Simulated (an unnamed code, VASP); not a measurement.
# SiTe2: VASP beside the unnamed code, part 2 of 2

Wanted: the spread between two codes on one cell, functional and k mesh. The cell is taken from a series of runs on this material, whose earlier steps may have relaxed, scaled, displaced or heated it; both programs get it as it stands.

VASP 6.6.1 and the unnamed code.

So far: The structure; the unnamed code: zone-centre phonons, PBE.

## (3) VASP: zone-centre phonons, PBE

Level of this step: PBE; plane waves and PAW (Si, Te) (VASP).

The same cell, functional, mesh and smearing now go to VASP, with its own data sets.

Lines of VASP's logs that name or quote its potential files are left out.

Input file INCAR:

```
SYSTEM = SiTe2
PREC = Accurate
ENCUT = 500
EDIFF = 1E-08
NELM = 120
ISMEAR = 1
SIGMA = 0.2
LREAL = .FALSE.
ALGO = Normal
GGA = PE
NBANDS = 14
LORBIT = 11
LWAVE = .FALSE.
LCHARG = .FALSE.
ISIF = 2
LDIPOL = .TRUE.
IDIPOL = 3
DIPOL = 0.5 0.5 0.323
LVHAR = .TRUE.
IBRION = 8
LASPH = .TRUE.
GGA_COMPAT = .FALSE.
NELMDL = -8
KPAR = 2
```

Input file POSCAR:

```
SiTe2
1.0
    3.5780412400      0.0000000000      0.0000000000
   -1.7890206200      3.0057143713      0.0000000000
    0.0000000000      0.0000000000     31.0000000000
Si Te
1 2
Direct
    0.3285341589      0.6570683179      0.3225806452
    0.6690662538      0.3381325078      0.3846683053
    0.6690662538      0.3381325078      0.2604929851
```

Input file KPOINTS:

```
Automatic mesh
0
Gamma
15 15 1
0 0 0
```

Potentials, in the order of the species: Si and Te (PBE family, release 64).

Launch:

```sh
$ mpirun -np 2 vasp_std
```

Numbers of over 12 decimals in the logs are rounded to 6 here.

What it wrote:

```text
[banner, memory and clock lines left out]
running    2 mpi-ranks, on    1 nodes
 distrk:  each k-point on    1 cores,    2 groups
 distr:  one band on    1 cores,    1 groups

 POSCAR found type information on POSCAR SiTe
 POSCAR found :  2 types and       3 ions
 LDA part: xc-table for (Slater+PW92), standard interpolation
 POSCAR, INCAR and KPOINTS ok, starting setup
 FFT: planning ... GRIDC
 FFT: planning ... GRID_SOFT
 FFT: planning ... GRID
 WAVECAR not read
 entering main loop
       N       E                     dE             d eps       ncg     rms          rms(c)
DAV:   1     0.103431494111E+03    0.10343E+03   -0.43921E+03  1792   0.746E+02
DAV:   2    -0.116276522571E+01   -0.10459E+03   -0.95487E+02  2890   0.124E+02
DAV:   3    -0.106515587529E+02   -0.94888E+01   -0.93519E+01  2412   0.468E+01
DAV:   4    -0.109108394153E+02   -0.25928E+00   -0.25869E+00  2438   0.965E+00
DAV:   5    -0.109203218450E+02   -0.94824E-02   -0.94819E-02  2824   0.193E+00
DAV:   6    -0.109204360354E+02   -0.11419E-03   -0.11419E-03  2566   0.178E-01
DAV:   7    -0.109204416986E+02   -0.56632E-05   -0.56629E-05  2892   0.355E-02
DAV:   8    -0.109204418237E+02   -0.12510E-06   -0.12522E-06  2648   0.394E-03    0.906E+00
DAV:   9    -0.108251153509E+02    0.95326E-01   -0.12780E-01  2248   0.265E+00    0.500E+00
DAV:  10    -0.108137364125E+02    0.11379E-01   -0.46597E-02  2478   0.122E+00    0.763E-01
DAV:  11    -0.108130755619E+02    0.66085E-03   -0.32577E-03  2488   0.363E-01    0.285E-01
DAV:  12    -0.108124656195E+02    0.60994E-03   -0.75543E-04  2414   0.153E-01    0.112E-01
DAV:  13    -0.108124009982E+02    0.64621E-04   -0.61958E-05  2618   0.508E-02    0.226E-02
DAV:  14    -0.108123729454E+02    0.28053E-04   -0.10243E-04  2374   0.434E-02    0.307E-02
[...]
DAV:  21    -0.108127402418E+02   -0.70409E-05   -0.13942E-07  2322   0.109E-03    0.335E-04
DAV:  22    -0.108127418067E+02   -0.15649E-05   -0.40333E-08  2282   0.592E-04    0.340E-04
DAV:  23    -0.108127447196E+02   -0.29129E-05   -0.66873E-08  2092   0.658E-04    0.428E-04
DAV:  24    -0.108127452619E+02   -0.54226E-06   -0.39130E-09  1782   0.198E-04    0.315E-04
DAV:  25    -0.108127456751E+02   -0.41323E-06   -0.26722E-09  1554   0.176E-04    0.127E-04
DAV:  26    -0.108127457360E+02   -0.60887E-07    0.28081E-10  1790   0.640E-05    0.744E-05
DAV:  27    -0.108127457868E+02   -0.50846E-07    0.34368E-10  1382   0.494E-05    0.394E-05
DAV:  28    -0.108127457929E+02   -0.61070E-08    0.53013E-10  1656   0.204E-05
   1 F= -.10812746E+02 E0= -.10813771E+02  d E =0.307643E-02
 Linear response reoptimize wavefunctions to high precision
DAV:   1    -0.108127457974E+02   -0.44402E-08    0.54281E-10  1388   0.132E-05
DAV:   2    -0.108127457974E+02    0.34561E-10    0.56083E-10  1748   0.535E-06
 Linear response DOF=           6
 Linear response progress:
  Degree of freedom:   1/  6
       N       E                     dE             d eps       ncg     rms          rms(c)
RMM:   1    -0.160745196089E-01   -0.16075E-01    0.48790E-03  7284   0.724E-01
RMM:   2    -0.145123312460E-01    0.15622E-02   -0.97578E-04  5048   0.173E-01    0.639E-02
RMM:   3    -0.144952678951E-01    0.17063E-04   -0.38087E-05  5033   0.390E-02    0.365E-02
RMM:   4    -0.144973558973E-01   -0.20880E-05   -0.11477E-05  5206   0.220E-02    0.415E-03
RMM:   5    -0.144950694401E-01    0.22865E-05   -0.63737E-07  5451   0.550E-03    0.164E-03
RMM:   6    -0.144917489170E-01    0.33205E-05   -0.64234E-08  5508   0.138E-03    0.387E-04
RMM:   7    -0.144921645120E-01   -0.41559E-06   -0.95356E-09  5618   0.449E-04    0.115E-04
RMM:   8    -0.144925658716E-01   -0.40136E-06   -0.90009E-09  5652   0.153E-04    0.214E-05
RMM:   9    -0.144924621946E-01    0.10368E-06   -0.93568E-10  5772   0.512E-05    0.801E-06
RMM:  10    -0.144924306943E-01    0.31500E-07   -0.28734E-10  5815   0.180E-05    0.257E-06
RMM:  11    -0.144924325548E-01   -0.18605E-08   -0.10157E-09  5481   0.996E-06    0.841E-07
 first order change of Fermi-energy   0.87548E-04
 force on displaced ion       1 direction 1 :  -2.636   0.003   0.000
 Linear response progress:
  Degree of freedom:   2/  6
       N       E                     dE             d eps       ncg     rms          rms(c)
RMM:   1    -0.156438116446E-01   -0.15644E-01    0.22036E-03  4100   0.704E-01
RMM:   2    -0.141534603760E-01    0.14904E-02   -0.91114E-04  2851   0.167E-01    0.588E-02
RMM:   3    -0.141340805242E-01    0.19380E-04   -0.36291E-05  2857   0.380E-02    0.337E-02
RMM:   4    -0.141311371651E-01    0.29434E-05   -0.11873E-05  2975   0.220E-02    0.375E-03
RMM:   5    -0.141260469630E-01    0.50902E-05   -0.67264E-07  3114   0.549E-03    0.154E-03
RMM:   6    -0.141224907755E-01    0.35562E-05   -0.53149E-08  3116   0.132E-03    0.436E-04
RMM:   7    -0.141227227980E-01   -0.23202E-06   -0.63656E-09  3157   0.442E-04    0.120E-04
RMM:   8    -0.141231413014E-01   -0.41850E-06   -0.32772E-09  3130   0.151E-04    0.291E-05
RMM:   9    -0.141230462829E-01    0.95018E-07    0.64608E-10  3198   0.591E-05    0.119E-05
RMM:  10    -0.141230024116E-01    0.43871E-07   -0.41585E-09  3233   0.256E-05    0.651E-06
RMM:  11    -0.141230249912E-01   -0.22580E-07   -0.16328E-09  3197   0.363E-05    0.372E-06
RMM:  12    -0.141230233569E-01    0.16343E-08   -0.24731E-09  3406   0.138E-05    0.224E-06
[...]
RMM:   5    -0.305352080418E-01   -0.55707E-04   -0.34434E-04  3050   0.687E-02    0.267E-02
RMM:   6    -0.305386406806E-01   -0.34326E-05   -0.10179E-05  3102   0.175E-02    0.144E-02
RMM:   7    -0.305812436826E-01   -0.42603E-04   -0.69882E-06  3302   0.113E-02    0.298E-03
[... 9 lines left out ...]
RMM:  17    -0.306110060305E-01    0.24764E-06    0.33851E-09  3377   0.435E-05    0.569E-06
RMM:  18    -0.306109113506E-01    0.94680E-07   -0.47304E-09  3377   0.233E-05    0.215E-06
RMM:  19    -0.306109022681E-01    0.90825E-08   -0.22759E-09  3085   0.144E-05    0.132E-06
 first order change of Fermi-energy  -0.17257E-01
 force on displaced ion       1 direction 3 :   0.000   0.000   1.423
 Linear response progress:
  Degree of freedom:   4/  6
       N       E                     dE             d eps       ncg     rms          rms(c)
RMM:   1    -0.374778754191E-01   -0.37478E-01    0.25245E-02  7451   0.967E-01
RMM:   2    -0.369096916184E-01    0.56818E-03   -0.16033E-03  5152   0.252E-01    0.435E-02
RMM:   3    -0.369106910719E-01   -0.99945E-06   -0.86416E-05  5162   0.567E-02    0.337E-02
RMM:   4    -0.368996268109E-01    0.11064E-04   -0.76993E-06  5459   0.178E-02    0.201E-02
RMM:   5    -0.368941264862E-01    0.55003E-05   -0.27285E-06  5271   0.110E-02    0.216E-03
RMM:   6    -0.368917307974E-01    0.23957E-05   -0.12093E-07  5687   0.273E-03    0.119E-03
RMM:   7    -0.368908653103E-01    0.86549E-06   -0.11851E-07  5532   0.809E-04    0.757E-04
RMM:   8    -0.368895416564E-01    0.13237E-05   -0.71285E-08  5559   0.459E-04    0.123E-04
RMM:   9    -0.368896914935E-01   -0.14984E-06   -0.12690E-08  5859   0.116E-04    0.522E-05
RMM:  10    -0.368897932308E-01   -0.10174E-06    0.76837E-09  5775   0.433E-05    0.110E-05
RMM:  11    -0.368898042313E-01   -0.11001E-07    0.14361E-08  5927   0.170E-05    0.206E-06
RMM:  12    -0.368898034195E-01    0.81180E-09    0.27094E-09  5716   0.831E-06    0.903E-07
 first order change of Fermi-energy  -0.60596E-04
 force on displaced ion       2 direction 1 :  -1.576  -0.006  -0.001
 Linear response progress:
  Degree of freedom:   5/  6
       N       E                     dE             d eps       ncg     rms          rms(c)
RMM:   1    -0.364766381061E-01   -0.36477E-01    0.22447E-02  4230   0.946E-01
RMM:   2    -0.359244809210E-01    0.55216E-03   -0.14834E-03  2924   0.244E-01    0.406E-02
RMM:   3    -0.359169064744E-01    0.75744E-05   -0.79030E-05  2915   0.546E-02    0.311E-02
RMM:   4    -0.358996842339E-01    0.17222E-04   -0.65537E-06  3113   0.168E-02    0.194E-02
RMM:   5    -0.358813185175E-01    0.18366E-04   -0.29612E-06  3036   0.112E-02    0.279E-03
RMM:   6    -0.358786003934E-01    0.27181E-05    0.16122E-08  3111   0.303E-03    0.160E-03
RMM:   7    -0.358754283807E-01    0.31720E-05   -0.86230E-08  3084   0.113E-03    0.646E-04
RMM:   8    -0.358729108130E-01    0.25176E-05   -0.34136E-11  3206   0.537E-04    0.844E-05
RMM:   9    -0.358731361188E-01   -0.22531E-06    0.88236E-09  3288   0.124E-04    0.679E-05
RMM:  10    -0.358732945808E-01   -0.15846E-06    0.30558E-08  3169   0.563E-05    0.120E-05
RMM:  11    -0.358732979696E-01   -0.33888E-08    0.22455E-08  3280   0.211E-05    0.520E-06
 first order change of Fermi-energy  -0.10682E-01
 force on displaced ion       2 direction 2 :   0.000  -1.459  -0.025
 Linear response progress:
  Degree of freedom:   6/  6
       N       E                     dE             d eps       ncg     rms          rms(c)
RMM:   1    -0.921196886530E-01   -0.92120E-01    0.27999E-01  5203   0.165E+00
RMM:   2    -0.883990096164E-01    0.37207E-02   -0.45623E-03  3108   0.576E-01    0.334E-01
RMM:   3    -0.100958373388E+00   -0.12559E-01   -0.16885E-02  3626   0.384E-01    0.517E-01
[... 6 lines left out ...]
RMM:  10    -0.777468483304E-01   -0.10130E-04   -0.16084E-07  3266   0.132E-03    0.763E-04
RMM:  11    -0.777757846796E-01   -0.28936E-04   -0.13589E-06  3182   0.295E-03    0.371E-04
RMM:  12    -0.777761561014E-01   -0.37142E-06   -0.10636E-07  3412   0.548E-04    0.282E-04
RMM:  13    -0.777787337452E-01   -0.25776E-05   -0.45729E-07  3425   0.108E-03    0.163E-04
RMM:  14    -0.777801425807E-01   -0.14088E-05   -0.45372E-07  3380   0.440E-04    0.112E-04
[...]
RMM:  19    -0.777760955927E-01    0.14906E-06   -0.85319E-08  3405   0.323E-05    0.933E-06
RMM:  20    -0.777759431089E-01    0.15248E-06   -0.18511E-08  3420   0.215E-05    0.516E-06
RMM:  21    -0.777759266728E-01    0.16436E-07   -0.70486E-09  3309   0.136E-05    0.307E-06
RMM:  22    -0.777759582548E-01   -0.31582E-07   -0.17897E-09  3112   0.925E-06    0.122E-06
RMM:  23    -0.777760036019E-01   -0.45347E-07   -0.31806E-09  2949   0.573E-06    0.806E-07
RMM:  24    -0.777760539935E-01   -0.50392E-07    0.52679E-10  2789   0.533E-06    0.860E-07
RMM:  25    -0.777760721973E-01   -0.18204E-07    0.10001E-09  2433   0.449E-06    0.462E-07
RMM:  26    -0.777760816004E-01   -0.94032E-08    0.16373E-10  2271   0.421E-06    0.414E-07
 first order change of Fermi-energy   0.52121E+00
 force on displaced ion       2 direction 3 :   0.000  -0.033  -7.481
 Linear response finished
```

Hardware: 2 MPI ranks of AMD EPYC 9R45 (Zen 5), shared host.

From OUTCAR (step 3):

```text
ion  position               nearest neighbor table
   1  0.329  0.657  0.323-   3 2.80   2 2.80   3 2.80   2 2.80   3 2.81   2 2.81
   2  0.669  0.338  0.385-   1 2.80   1 2.80   1 2.81
   3  0.669  0.338  0.260-   1 2.80   1 2.80   1 2.81

  LATTYP: Found a base centered orthorhombic cell.
 ALAT       =     3.5780412400
 B/A-ratio  =     1.6800892833
 C/A-ratio  =     8.6639582723

 Subroutine GETGRP returns: Found  4 space group operations
 (whereof  2 operations were pure point group operations)

The static configuration has the point symmetry C_1h.
 The point group associated with its full space group is C_2v.

 Found     64 irreducible k-points:

   k-points           NKPTS =     64   k-points in BZ     NKDIM =     64   number of bands    NBANDS=     14

   dimension x,y,z NGX =    28 NGY =   28 NGZ =  240
   dimension x,y,z NGXF=    56 NGYF=   56 NGZF=  480

   ENCUT  =  500.0 eV  36.75 Ry    6.06 a.u.   6.52  6.38 56.52*2*pi/ulx,y,z

   NELECT =      16.0000    total number of electrons

 k-points in reciprocal lattice and weights: Automatic mesh
   0.00000000  0.00000000  0.00000000       0.004
   0.06666667  0.00000000  0.00000000       0.018
   0.13333333  0.00000000  0.00000000       0.018
   0.20000000  0.00000000  0.00000000       0.018
   0.26666667  0.00000000  0.00000000       0.018
   0.33333333  0.00000000  0.00000000       0.018
   0.40000000  0.00000000  0.00000000       0.018
   0.46666667 -0.00000000  0.00000000       0.018
   0.00000000  0.06666667  0.00000000       0.009
[...]
0.00000000  0.46666667  0.00000000       0.009
   0.06666667  0.46666667  0.00000000       0.009

 dipolmoment           0.000000      0.000000     -0.000000 electrons x Angstroem

 average (electrostatic) potential at core
       1 -91.8508       2 -96.5149       3 -96.5149

  Total        0.7735389      0.7621643      0.0242849      0.0000000      0.0000000      0.0000000
  in kB        3.7173889      3.6627263      0.1167056      0.0000000      0.0000000      0.0000000
  external PRESSURE =       2.4989403 kB  Pullay stress =       0.0000000 kB

  energy-cutoff  :      500.00
  volume of cell :      333.39
      direct lattice vectors                 reciprocal lattice vectors
     3.578041240  0.000000000  0.000000000     0.279482525  0.166349805  0.000000000
    -1.789020620  3.005714371  0.000000000     0.000000000  0.332699610  0.000000000
     0.000000000  0.000000000 31.000000000     0.000000000  0.000000000  0.032258065

 POSITION                                       TOTAL-FORCE (eV/Angst)
 -----------------------------------------------------------------------------------
     -0.00000      1.97496     10.00000         0.000000     -0.000152      0.000000
      1.78902      1.01633     11.92472         0.000000      0.000076      0.007534
      1.78902      1.01633      8.07528         0.000000      0.000076     -0.007534
 -----------------------------------------------------------------------------------
    total drift:                                0.000000      0.000193      0.000001

 Eigenvectors and eigenvalues of the dynamical matrix
 ----------------------------------------------------

   1 f  =    5.084495 THz    31.946823 2PiTHz  169.600489 cm-1    21.027771 meV
             X         Y         Z           dx          dy          dz
     -0.000000  1.974960 10.000000     0.000000   -0.000000    0.471478
      1.789021  1.016330 11.924717    -0.000000    0.007434   -0.623537
      1.789021  1.016330  8.075283    -0.000000   -0.007434   -0.623537

   2 f  =    5.045576 THz    31.702290 2PiTHz  168.302302 cm-1    20.866817 meV
             X         Y         Z           dx          dy          dz
     -0.000000  1.974960 10.000000     0.949214   -0.000000   -0.000000
      1.789021  1.016330 11.924717    -0.222477    0.000000    0.000000
      1.789021  1.016330  8.075283    -0.222477    0.000000    0.000000

   3 f  =    4.816514 THz    30.263050 2PiTHz  160.661616 cm-1    19.919493 meV
             X         Y         Z           dx          dy          dz
     -0.000000  1.974960 10.000000     0.000000    0.946937    0.000000
      1.789021  1.016330 11.924717    -0.000000   -0.221809   -0.049560
      1.789021  1.016330  8.075283     0.000000   -0.221809    0.049560

   4 f  =    3.699788 THz    23.246451 2PiTHz  123.411630 cm-1    15.301085 meV
             X         Y         Z           dx          dy          dz
     -0.000000  1.974960 10.000000    -0.000000   -0.066452    0.000000
      1.789021  1.016330 11.924717     0.000000    0.015758   -0.705368
      1.789021  1.016330  8.075283    -0.000000    0.015758    0.705368

   5 f  =    1.875762 THz    11.785762 2PiTHz   62.568697 cm-1     7.757526 meV
             X         Y         Z           dx          dy          dz
     -0.000000  1.974960 10.000000     0.000000    0.000000   -0.000000
      1.789021  1.016330 11.924717     0.707107   -0.000000    0.000000
      1.789021  1.016330  8.075283    -0.707107    0.000000   -0.000000

   6 f  =    1.816373 THz    11.412610 2PiTHz   60.587692 cm-1     7.511913 meV
             X         Y         Z           dx          dy          dz
     -0.000000  1.974960 10.000000    -0.000000   -0.000000   -0.003062
      1.789021  1.016330 11.924717    -0.000000   -0.707038   -0.009587
      1.789021  1.016330  8.075283     0.000000    0.707038   -0.009587

   7 f/i=    0.001254 THz     0.007877 2PiTHz    0.041816 cm-1     0.005185 meV
             X         Y         Z           dx          dy          dz
     -0.000000  1.974960 10.000000     0.314630   -0.000000    0.000000
      1.789021  1.016330 11.924717     0.671196   -0.000000   -0.000000
      1.789021  1.016330  8.075283     0.671196   -0.000000    0.000000

   8 f/i=    0.002226 THz     0.013987 2PiTHz    0.074254 cm-1     0.009206 meV
             X         Y         Z           dx          dy          dz
     -0.000000  1.974960 10.000000     0.000000    0.314476    0.000000
      1.789021  1.016330 11.924717     0.000000    0.671232    0.000182
      1.789021  1.016330  8.075283     0.000000    0.671232   -0.000182

   9 f/i=    4.828084 THz    30.335749 2PiTHz  161.047562 cm-1    19.967344 meV
             X         Y         Z           dx          dy          dz
     -0.000000  1.974960 10.000000    -0.000000   -0.000000    0.881872
      1.789021  1.016330 11.924717    -0.000000   -0.006429    0.333330
      1.789021  1.016330  8.075283    -0.000000    0.006429    0.333330

 ELASTIC MODULI CONTR FROM IONIC RELAXATION (kBar)
 Direction    XX          YY          ZZ          XY          YZ          ZX
 --------------------------------------------------------------------------------
 XX         -25.1903     -7.9376    -67.4607     -0.0000     -0.0000     -0.0000
 YY          -7.9376    -22.0876    -60.1498     -0.0000      0.0000     -0.0000
 ZZ         -67.4607    -60.1498   -257.8917     -0.0000     -0.0000     -0.0000
 XY          -0.0000     -0.0000     -0.0000    -16.2602      0.0000      0.0000
 YZ          -0.0000      0.0000     -0.0000      0.0000     -7.5347     -0.0000
 ZX          -0.0000     -0.0000     -0.0000      0.0000     -0.0000    -92.6632
 --------------------------------------------------------------------------------

 vacuum level on the upper side and lower side of the slab         2.740         2.740
```

Energies printed during the response cycles are not total energies of the cell.

## (4) Comparison

Known differences besides the potentials themselves: the unnamed code cuts the interaction across the vacuum, VASP repeats the sheet with a dipole correction (LDIPOL); the data sets hold 36 valence electrons in the unnamed code (on its PAW soft_1 files) and 16 in VASP; the cutoff is 420 eV in the unnamed code and 500 eV in VASP. Total energies have different zeros and are not compared.

Compared:

```
                              quantity  unnamed   VASP  difference
frequency 1 of the sorted lists (cm⁻¹)     0.0  -161.0      +161.0
```

That frequency is where the two lists differ most. Here are all the zone-centre modes by rising frequency (cm⁻¹; imaginary ones negative). Three are rigid translations and should lie at zero:

```
program                                                      modes
 unnamed     0.0, 0.0, 0.0, 60.4, 62.4, 123.3, 159.8, 167.7, 172.1
   VASP  -161.0, -0.1, 0.0, 60.6, 62.6, 123.4, 160.7, 168.3, 169.6
```

Not compared: the zone-centre modes one by one (VASP has an acoustic mode far from zero). Where the cell holds vacuum, a pressure given here is an average over it and none of the material.

## (5) What came out

| Property | Result |
| --- | --- |
| difference in frequency 1 of the sorted lists (zone-centre phonons, PBE) | 161 cm⁻¹ |

The difference in frequency 1 of the sorted lists is 161 cm⁻¹ (zone-centre phonons, PBE). The data sets hold unlike numbers of valence electrons (36 in the unnamed code and 16 in VASP), so part of the differences may come from the potentials. What causes the difference of the zone-centre phonons, PBE pair stays open here. 1 further pair of this series is not shown here. How closely two codes agree says nothing of how well the functional describes the real material.

## Rerun: the dipole correction in a response run

The input of VASP's phonon run in step 3 combines linear response (IBRION = 8) with the dipole correction (LDIPOL). VASP doesn't warn of that, but in this version the combination can spoil the modes that move atoms along the normal. The modes show it: a free slab can be moved in any direction at no cost, so three of them must be zero, yet only two lie within 10 cm⁻¹ of zero.

The rerun leaves the dipole correction out. Changes to INCAR:

```diff
-LDIPOL = .TRUE.
-IDIPOL = 3
-DIPOL = 0.5 0.5 0.323
-LVHAR = .TRUE.
-KPAR = 2
+KPAR = 8
```

KPAR shares the k points among the ranks. The runs side by side:

| run | LDIPOL |
| --- | --- |
| first run | on |
| rerun | off |
| finite displacements | on |

The modes in cm⁻¹, with imaginary ones negative and each column sorted, so that a row need not be the same vibration throughout:

| no. | first run | rerun | finite displacements | unnamed code, unchanged |
| --- | --- | --- | --- | --- |
| 1 | -161.0 | -0.1 | 0.0 | 0.0 |
| 2 | -0.1 | 0.0 | 0.0 | 0.0 |
| 3 | 0.0 | 0.0 | 0.0 | 0.0 |
| 4 | 60.6 | 60.5 | 60.5 | 60.4 |
| 5 | 62.6 | 62.6 | 62.5 | 62.4 |
| 6 | 123.4 | 123.4 | 123.4 | 123.3 |
| 7 | 160.7 | 160.7 | 160.6 | 159.8 |
| 8 | 168.3 | 168.3 | 168.3 | 167.7 |
| 9 | 169.6 | 174.2 | 174.4 | 172.1 |

Finite displacements (IBRION = 6) are an independent check, and do work with the dipole correction. Row by row, the rerun and that check differ by at most 0.3 cm⁻¹. Differences are taken before rounding. The first run was on 2 MPI ranks of AMD EPYC 9R45 (Zen 5), shared host. The new runs used another build of VASP 6.6.1, on 8 MPI ranks of AMD EPYC (Zen 4) in a virtual machine, shared host.

Row by row, the first run and the rerun differ most at no. 1 (-161.0 against -0.1 cm⁻¹). Row by row, the rerun and the unnamed code differ by at most 2.1 cm⁻¹. These values supersede the first ones. Other numbers and conclusions above still rest on the first settings, and may be off too.

[Lines on the potential files, build, host, timing and source positions are cut from VASP's logs without a mark.]

[Logs are printed without paths, hosts, clocks, repeated set-up lines and the standing remarks that a program may print on its own settings, such as how far it seeks lower states.]

[Hosts, paths, dates, database ids (printed as entryN), source tags and the programs' standing remarks are cut or masked in the printed files.]

[VASP runs that did not converge can be left out without a line of their own.]
